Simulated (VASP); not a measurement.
# CsSnI3: excitons from the Bethe-Salpeter equation

Wanted: the lowest vertical excitons of CsSnI3 and its absorption. The cell has space group P4/mbm. The start is a cell from a database of measured crystal structures.

Program: VASP 6.6.1. Level of theory: LDA; plane waves and PAW (Cs_sv_GW, Sn_d_GW, I_GW), in the first sound run; inputs show where later runs differ. Results are calculated unless marked as measured.

Report form: the programs' logs are mostly left out.

## 1. The starting structure

The structure is tetragonal, space group P4/mbm (No. 127). Conventional cell: a = 8.718 Å, b = 8.718 Å, c = 6.191 Å, α = 90.00°, β = 90.00°, γ = 90.00°. Cs has 12 I at 4.15 to 4.60 Å nearest. Sn has 6 I at 3.10 Å nearest. Nearest to I lie 2 Sn at 3.10 Å and 4 Cs at 4.36 Å. Nearest to I lie 2 Sn at 3.10 Å and 4 Cs at 4.15 to 4.60 Å. Farther neighbours and most contacts between anions are not listed.

Structure file:

```cif
data_structure
_symmetry_space_group_name_H-M 'P4/mbm'
_symmetry_Int_Tables_number 127
_cell_length_a 8.7182
_cell_length_b 8.7182
_cell_length_c 6.1908
_cell_angle_alpha 90.000
_cell_angle_beta 90.000
_cell_angle_gamma 90.000
_cell_volume 470.54
loop_
_atom_site_label
_atom_site_type_symbol
_atom_site_symmetry_multiplicity
_atom_site_Wyckoff_symbol
_atom_site_fract_x
_atom_site_fract_y
_atom_site_fract_z
_atom_site_occupancy
Cs1 Cs 2 d 0.50000 0.00000 0.00000 1
Sn1 Sn 2 b 0.00000 0.00000 0.50000 1
I1 I 2 a 0.00000 0.00000 0.00000 1
I2 I 4 h 0.77630 0.27630 0.50000 1
```

## 2. Ground state

Many-body steps start from the orbitals of a self-consistent run, here LDA. EDIFF is tight for accurate orbitals, and a narrow smearing avoids fractional occupations.

INCAR

```
SYSTEM = CsSnI3
PREC = Accurate
ENCUT = 300
EDIFF = 1E-08
NELM = 100
ISMEAR = 0
SIGMA = 0.01
LREAL = .FALSE.
ALGO = Normal
GGA = CA
NBANDS = 54
LORBIT = 11
LWAVE = .TRUE.
LCHARG = .FALSE.
KPAR = 2
```

POSCAR

```
CsSnI3
1.0
    8.7182000000      0.0000000000      0.0000000000
    0.0000000000      8.7182000000      0.0000000000
    0.0000000000      0.0000000000      6.1908000000
Cs Sn I
2 2 6
Direct
    0.5000000000      0.0000000000      0.0000000000
    0.0000000000      0.5000000000      0.0000000000
    0.0000000000      0.0000000000      0.5000000000
    0.5000000000      0.5000000000      0.5000000000
    0.0000000000      0.0000000000      0.0000000000
    0.5000000000      0.5000000000      0.0000000000
    0.7763000000      0.2763000000      0.5000000000
    0.7237000000      0.7763000000      0.5000000000
    0.2237000000      0.7237000000      0.5000000000
    0.2763000000      0.2237000000      0.5000000000
```

KPOINTS

```
Automatic mesh
0
Gamma
2 2 4
0 0 0
```

The projector-augmented-wave data sets are Cs_sv_GW, Sn_d_GW and I_GW (LDA family, release 64).

Launch:

```
$ mpirun -np 16 vasp_std
```

It took 28 s on 16 MPI ranks of AMD EPYC 7R43, shared host; peak memory 2.6 GiB; 7.2 min of CPU time.

The gap is read on the k-mesh alone, so it is an upper bound where the band edges lie off the mesh.

A gap read on the k-mesh alone can miss the band edges.

Numbers from this step:

| Property | Result |
| --- | --- |
| free energy (TOTEN) | -35.35 eV |
| Fermi energy | 2.785 eV |
| pressure | -1.234 GPa |
| gap on the k-mesh | 0.2593 eV |
| least direct gap on the k-mesh | 0.2593 eV |

The cell has a gap of 0.259 eV on this mesh. Spin-orbit coupling is left out, which can shift or reorder these edges. Forces of up to 0.068 eV/Å remain in these settings.

## 3. Empty bands

The next step needs empty bands that the ground-state run didn't converge, so the Hamiltonian is diagonalised exactly for NBANDS bands, in a single step. LOPTICS writes the k-derivatives of the orbitals (WAVEDER), which give the long-wavelength limit of the screening.

INCAR

```
SYSTEM = CsSnI3
PREC = Accurate
ENCUT = 300
ISMEAR = 0
SIGMA = 0.01
LREAL = .FALSE.
GGA = CA
NBANDS = 1072
ALGO = Exact
NELM = 1
LWAVE = .TRUE.
LCHARG = .FALSE.
LOPTICS = .TRUE.
NEDOS = 1000
CSHIFT = 0.1
```

POSCAR is that of step 2.

KPOINTS is that of step 2.

Launch:

```
$ mpirun -np 16 vasp_std
```

It took 6.5 min on 16 MPI ranks; peak memory 9.9 GiB; 1.7 h of CPU time.

Numbers from this step:

| Property | Result |
| --- | --- |
| gap on the k-mesh | 0.2592 eV |
| least direct gap on the k-mesh | 0.2592 eV |

WAVECAR now holds 1072 bands for 88 electrons. Its independent-particle dielectric tensor has xx, yy, zz = 132.8, 132.8, 184.4 on this mesh, which isn't tested for convergence in mesh or bands and lacks local fields. A value this large is set by the few k points at the smallest gap, and it enters the screening of any GW step.

## 4. G0W0

This step: G0W0 on LDA; plane waves and PAW (Cs_sv_GW, Sn_d_GW, I_GW) (VASP 6.6.1).

One pass of GW corrects the levels to first order, with G and W from the starting orbitals. LWAVE keeps the quasiparticle levels in WAVECAR, and the W files hold the screened interaction for the next step.

INCAR

```
SYSTEM = CsSnI3
PREC = Accurate
ENCUT = 300
ISMEAR = 0
SIGMA = 0.01
LREAL = .FALSE.
GGA = CA
NBANDS = 1072
ALGO = EVGW0
NELMGW = 1
ENCUTGW = 100
NOMEGA = 48
PRECFOCK = Fast
NBANDSGW = 64
LWAVE = .TRUE.
LCHARG = .FALSE.
```

POSCAR is that of step 3.

KPOINTS is that of step 3.

Launch:

```
$ mpirun -np 16 vasp_std
```

Run time: 27 min. Hardware: 16 MPI ranks; peak memory 22 GiB.

This step gave:

```yaml
quasiparticle_gap_on_the_mesh: 0.7685 eV
smallest_direct_quasiparticle_gap_on_the_mesh: 0.7685 eV
gap_of_the_starting_orbitals_on_the_mesh: 0.2592 eV
```

GW takes the gap from 0.259 to 0.768 eV. Spin-orbit coupling is left out. The value holds for 1072 bands, ENCUTGW = 100 eV and this mesh, and isn't shown to be converged in them. VASP warns that the automatic setting of its frequency mesh failed and advises more k points, so the value is in doubt.

## 5. BSE, Tamm-Dancoff

This step: BSE on G0W0 on LDA; plane waves and PAW (Cs_sv_GW, Sn_d_GW, I_GW) (VASP 6.6.1).

The Bethe-Salpeter equation adds the screened attraction of electron and hole to the quasiparticle pairs; ANTIRES = 0 leaves out the coupling to antiresonant pairs.

INCAR

```
SYSTEM = CsSnI3
PREC = Accurate
ENCUT = 300
ISMEAR = 0
SIGMA = 0.01
LREAL = .FALSE.
GGA = CA
NBANDS = 1072
ALGO = BSE
NBANDSO = 4
NBANDSV = 4
OMEGAMAX = 25
NEDOS = 1000
CSHIFT = 0.1
PRECFOCK = Fast
LWAVE = .FALSE.
LCHARG = .FALSE.
ENCUTGW = 100
ANTIRES = 0
```

POSCAR is that of step 4.

KPOINTS is that of step 4.

Launch:

```
$ mpirun -np 16 vasp_std
```

Run time: 15 s. Hardware: 16 MPI ranks; peak memory 10 GiB; 3.7 min of CPU time.

This step gave:

- lowest excitation: 0.7182 eV
- direct gap less the lowest excitation: 0.05030 eV

The imaginary dielectric function has structure finer than the step of the table below, so its rows give means over 1 eV, whole bins alone (the curve runs from 0 to 25 eV). Peaks (eV: height): xx 0.8: 197; zz 0.8: 251.

From 4 filled and 4 empty bands alone, without any pair above OMEGAMAX = 25 eV, so strength is missing wherever others contribute; lines are broadened by CSHIFT, which also makes the tail under the first line. The imaginary dielectric function by photon energy; means over each step:

```csv
photon energy (eV),xx,zz
1,54.6,70.9
2,11.7,14.3
3,5.35,4.70
4,0.530,0.712
5,0.825,0.361
6,0.456,0.110
7,0.0558,0.0484
8,0.0301,0.0304
9,0.0195,0.0207
```

Some of the lowest 40 states alone, with states under 2.5 meV apart joined, scaled to the strongest line shown. Exciton lines, with heights relative to the strongest:

```csv
position (eV),lines merged,oscillator strength
0.718,1,68
0.767,2,100
1.503,1,0.0
1.692,2,14
1.784,2,0.0
2.002,2,7.4
2.050,1,0.0
2.053,1,0.0
2.073,2,4.9
2.109,2,0.0
2.131,2,0.8
2.372,1,0.0
2.451,1,5.8
2.487,2,0.2
2.511,1,0.0
2.562,4,0.0
2.599,2,0.0
2.900,2,0.5
2.906,2,6.2
2.945,2,0.5
2.955,2,0.0
2.966,2,0.0
```

The lowest excitation lies at 0.718 eV, -50 meV against the direct gap of these orbitals. No second mesh in this session tests these energies, peaks and heights.

## 6. Without the electron-hole attraction

This step: BSE on G0W0 on LDA, without the electron-hole attraction; plane waves and PAW (Cs_sv_GW, Sn_d_GW, I_GW) (VASP 6.6.1).

LADDER = .FALSE. removes the attraction and keeps the local fields, which shows what the attraction does.

INCAR, as its differences from that of step 5:

```diff
@@ -19 +19,2 @@
 ANTIRES = 0
+LADDER = .FALSE.
```

POSCAR is that of step 5.

KPOINTS is that of step 5.

Launch:

```
$ mpirun -np 16 vasp_std
```

Wall time 12 s (16 MPI ranks); peak memory 5.3 GiB.

Numbers from this step:

```yaml
lowest_excitation: 0.7895 eV
```

The imaginary dielectric function has structure finer than the step of the table below, so its rows give means over 1 eV, whole bins alone (the curve runs from 0 to 25 eV). Peaks (eV: height): xx 0.9: 160, 1.8: 30.8; zz 0.8: 256, 2.6: 47.2.

From 4 filled and 4 empty bands alone, without any pair above OMEGAMAX = 25 eV, so strength is missing wherever others contribute; lines are broadened by CSHIFT, which also makes the tail under the first line. The imaginary dielectric function by photon energy; means over each step:

```csv
photon energy (eV),xx,zz
1,47.6,69.0
2,16.4,10.4
3,8.42,14.2
4,1.33,1.02
5,0.871,0.507
6,0.862,0.192
7,0.0802,0.0629
8,0.0406,0.0385
9,0.0257,0.0259
10,0.0177,0.0183
11,0.0129,0.0135
```

The lowest excitation lies at 0.789 eV, +71 meV against the Tamm-Dancoff singlet. Peak heights aren't converged with the mesh, least of all at the onset.

## 7. Independent quasiparticles

This step: BSE on G0W0 on LDA, independent quasiparticles; plane waves and PAW (Cs_sv_GW, Sn_d_GW, I_GW) (VASP 6.6.1).

With LADDER and LHARTREE off the pairs don't interact at all, so the lowest line must equal the direct gap.

INCAR, as its differences from that of step 6:

```diff
@@ -20 +20,2 @@
 LADDER = .FALSE.
+LHARTREE = .FALSE.
```

POSCAR is that of step 6.

KPOINTS is that of step 6.

Launch:

```
$ mpirun -np 16 vasp_std
```

The job ended after 11 s (16 MPI ranks; peak memory 5.3 GiB).

This step gave:

```
lowest excitation : 0.7685 eV
```

The imaginary dielectric function has structure finer than the step of the table below, so its rows give means over 0.5 eV, whole bins alone (the curve runs from 0 to 25 eV). Peaks (eV: height): xx 0.80: 173, 1.80: 34.1; zz 0.75: 256, 2.63: 38.8.

From 4 filled and 4 empty bands alone, without any pair above OMEGAMAX = 25 eV, so strength is missing wherever others contribute; lines are broadened by CSHIFT, which also makes the tail under the first line. Table of imaginary dielectric function by photon energy; means over each step:

```
photon energy (eV)      xx      zz
               0.5    27.9    62.5
               1.0    70.7    81.6
               1.5    10.7    6.11
               2.0    21.1    13.4
               2.5    4.78    21.2
               3.0    9.83    6.60
               3.5    5.17    3.40
               4.0   0.721   0.742
               4.5   0.352   0.330
               5.0   0.655   0.352
               5.5    1.63   0.536
               6.0   0.610   0.125
               6.5   0.124  0.0782
               7.0  0.0690  0.0578
               7.5  0.0487  0.0450
               8.0  0.0371  0.0360
               8.5  0.0293  0.0293
               9.0  0.0238  0.0243
               9.5  0.0197  0.0203
              10.0  0.0165  0.0173
```

The lowest excitation lies at 0.768 eV, +50 meV against the Tamm-Dancoff singlet. Peak heights aren't converged with the mesh, least of all at the onset.

## 8. Summary

This step: BSE on G0W0 on LDA; plane waves and PAW (VASP 6.6.1).

Derived from the runs above.

Cost is wall time times ranks on a shared host, for this step alone, without the steps before it. Excitations by level:

```csv
level,first excitation (eV),cost (core minutes)
"BSE, Tamm-Dancoff",0.7182,4
without the electron-hole attraction,0.7895,3.2
independent quasiparticles,0.7685,3.04
```

## 9. Summary of results

- BSE, Tamm-Dancoff: lowest vertical excitation 0.718 eV; direct gap 0.768 eV
- without the electron-hole attraction: lowest vertical excitation 0.789 eV; direct gap 0.768 eV
- independent quasiparticles: lowest vertical excitation 0.768 eV; direct gap 0.768 eV

**Reading.** The Bethe-Salpeter equation puts the lowest vertical singlet excitation at 0.718 eV, 0.05 eV below the direct gap of 0.768 eV; the states within 10 meV of it carry 68 % of the strength of the strongest such group among the lowest 40 states. The attraction moves the centre of weight of eps2 xx over the computed range by -0.30 eV against the run without the attraction. The spectra were run on one mesh, so the distance from the gap isn't shown to be converged; coarse meshes tend to overstate it. Bands, response cutoff and mesh of the GW step weren't tested in this session. The orbitals give an independent-particle dielectric component as large as 184 on this mesh, where the few k points at the small direct gap weigh too much; the screening isn't converged. Only the bands set by NBANDSO and NBANDSV form pairs, and any pair above OMEGAMAX = 25 eV is dropped, so the spectrum is that of this window; the window can cut degenerate bands, and the ratio of directions in the curves is that of the window, not of the crystal. VASP warned in the GW step that its automatic frequency mesh may not suit quasiparticle energies. Spin-orbit coupling is left out; with Cs, Sn and I in the cell it can split or shift band edges, by an amount that depends on which atoms form them and isn't tested here. Not tabulated here, as repeats of values shown or as unfit to read for their mesh, reference level or band range: eps2 curves (empty bands); eps1 curves and static values (BSE, empty bands, independent quasiparticles, without the electron-hole attraction); line lists of runs without attraction (independent quasiparticles, without the electron-hole attraction).

## Correction: the frequency grid was too coarse

The log of the run of step 4 flags a fault:

```text
 -----------------------------------------------------------------------------
|                                                                             |
|           W    W    AA    RRRRR   N    N  II  N    N   GGGG   !!!           |
|           W    W   A  A   R    R  NN   N  II  NN   N  G    G  !!!           |
|           W    W  A    A  R    R  N N  N  II  N N  N  G       !!!           |
|           W WW W  AAAAAA  RRRRR   N  N N  II  N  N N  G  GGG   !            |
|           WW  WW  A    A  R   R   N   NN  II  N   NN  G    G                |
|           W    W  A    A  R    R  N    N  II  N    N   GGGG   !!!           |
|                                                                             |
|     Automatic setting of frequency mesh for GW failed. Frequency mesh       |
|     properly not suitable for determining QP energies. Consider             |
|     increasing number of kpoints.                                           |
|                                                                             |
 -----------------------------------------------------------------------------
```

With NOMEGA = 48 and the range left to VASP, the grid reaches 171 eV, and near 10 eV its points lie 0.53 eV apart. Its first step, 0.33 eV, is too large beside a starting gap of 0.26 eV. The warning suggests more k points, but the grid itself can be refined on the same mesh. A coarse grid also brings a wide broadening, because the default CSHIFT goes as OMEGAMAX/NOMEGA, and that shifts the quasiparticle levels.

The cure is more frequencies, with the end of the grid's dense part (OMEGAMAX) set by hand. CSHIFT is fixed as well, or the broadening would change with every grid. After a fresh ground state and empty bands, the GW step runs with these changes:

```diff
-NOMEGA = 48
+NOMEGA = 384
+MAXMEM = 1400
+OMEGAMAX = 30
+CSHIFT = 0.2
```

MAXMEM only caps each rank's memory. Started by `mpirun -np 16 vasp_std`, it gives these band edges in OUTCAR:

```text
 k-point   7 :       0.0000    0.0000    0.5000
  band No.  KS-energies  QP-energies   sigma(KS)   V_xc(KS)     V^pw_x(r,r')   Z            occupation Imag(sigma)
    ...
     44       2.7400       2.6678     -12.1011     -12.0023     -12.2652       0.7302       2.0000       0.0280
     45       2.9992       3.3598      -9.4806      -9.9740      -6.2803       0.7308       0.0000      -0.0626
```

All runs of the test:

| run | NOMEGA | OMEGAMAX (eV) | CSHIFT (eV) | spacing near 10 eV (eV) | grid warning | gap (eV) | wall time |
| --- | --- | --- | --- | --- | --- | --- | --- |
| first run | 48 | default | default | 0.53 | yes | 0.768 | 27 min |
| the same again | 48 | default | default | 0.53 | yes | 0.768 | 24 min |
| test | 192 | 30 | 0.4 | 0.12 | yes | 0.740 | 31 min |
| test | 192 | 30 | 0.2 | 0.12 | yes | 0.693 | 31 min |
| rerun | 384 | 30 | 0.2 | 0.10 | no | 0.692 | 44 min |
| test | 384 | 30 | 0.1 | 0.10 | no | 0.675 | 40 min |

Doubling the grid from 192 to 384 points moves the gap by 1 meV, and the warning is gone. By the logs the larger grid is hardly any finer near 10 eV, so it doesn't test the spacing there. Halving the broadening from 0.4 to 0.2 eV moves it by 47 meV, and halving it again by 17 meV. Apart from that spacing, that leaves about 0.04 eV of doubt from the frequency integration. The first run was on 16 MPI ranks of AMD EPYC 7R43 (Zen 3), shared host. The new runs used another build of VASP 6.6.1, on 16 MPI ranks of AMD EPYC (Zen 4) in a virtual machine, shared host.

The Bethe-Salpeter steps read the quasiparticle levels and the screening, so they were run again on the new ones:

| step | lowest excitation, first (eV) | rerun (eV) | below the direct gap, first (eV) | below it, rerun (eV) | wall time |
| --- | --- | --- | --- | --- | --- |
| BSE, Tamm-Dancoff | 0.718 | 0.666 | 0.050 | 0.026 | 15 s → 12 s |
| without the electron-hole attraction | 0.789 | 0.713 | -0.021 | -0.021 | 12 s → 10 s |
| independent quasiparticles | 0.768 | 0.692 | 0.000 | 0.000 | 11 s → 9.8 s |

The quasiparticle gap on this mesh is 0.69 eV, not 0.77 eV: the first grid put it 0.08 eV (11 %) too high. The GW correction to the starting gap is +0.43 eV in place of +0.51 eV. Any other number above that rests on the quasiparticle levels is still that of the coarse grid. The reruns keep the bands, response cutoff and k mesh of the first, so they say nothing about convergence in those.

[Lines on the potential files, build, host, timing and source positions are cut from VASP's logs without a mark.]

[Logs are printed without paths, hosts, clocks, repeated set-up lines and the standing remarks that a program may print on its own settings, such as how far it seeks lower states.]

[Hosts, paths, dates, database ids (printed as entryN), source tags and the programs' standing remarks are cut or masked in the printed files.]

[Pressures printed for these runs are not shown converged in the cutoff: they can be off by several GPa and have the wrong sign.]
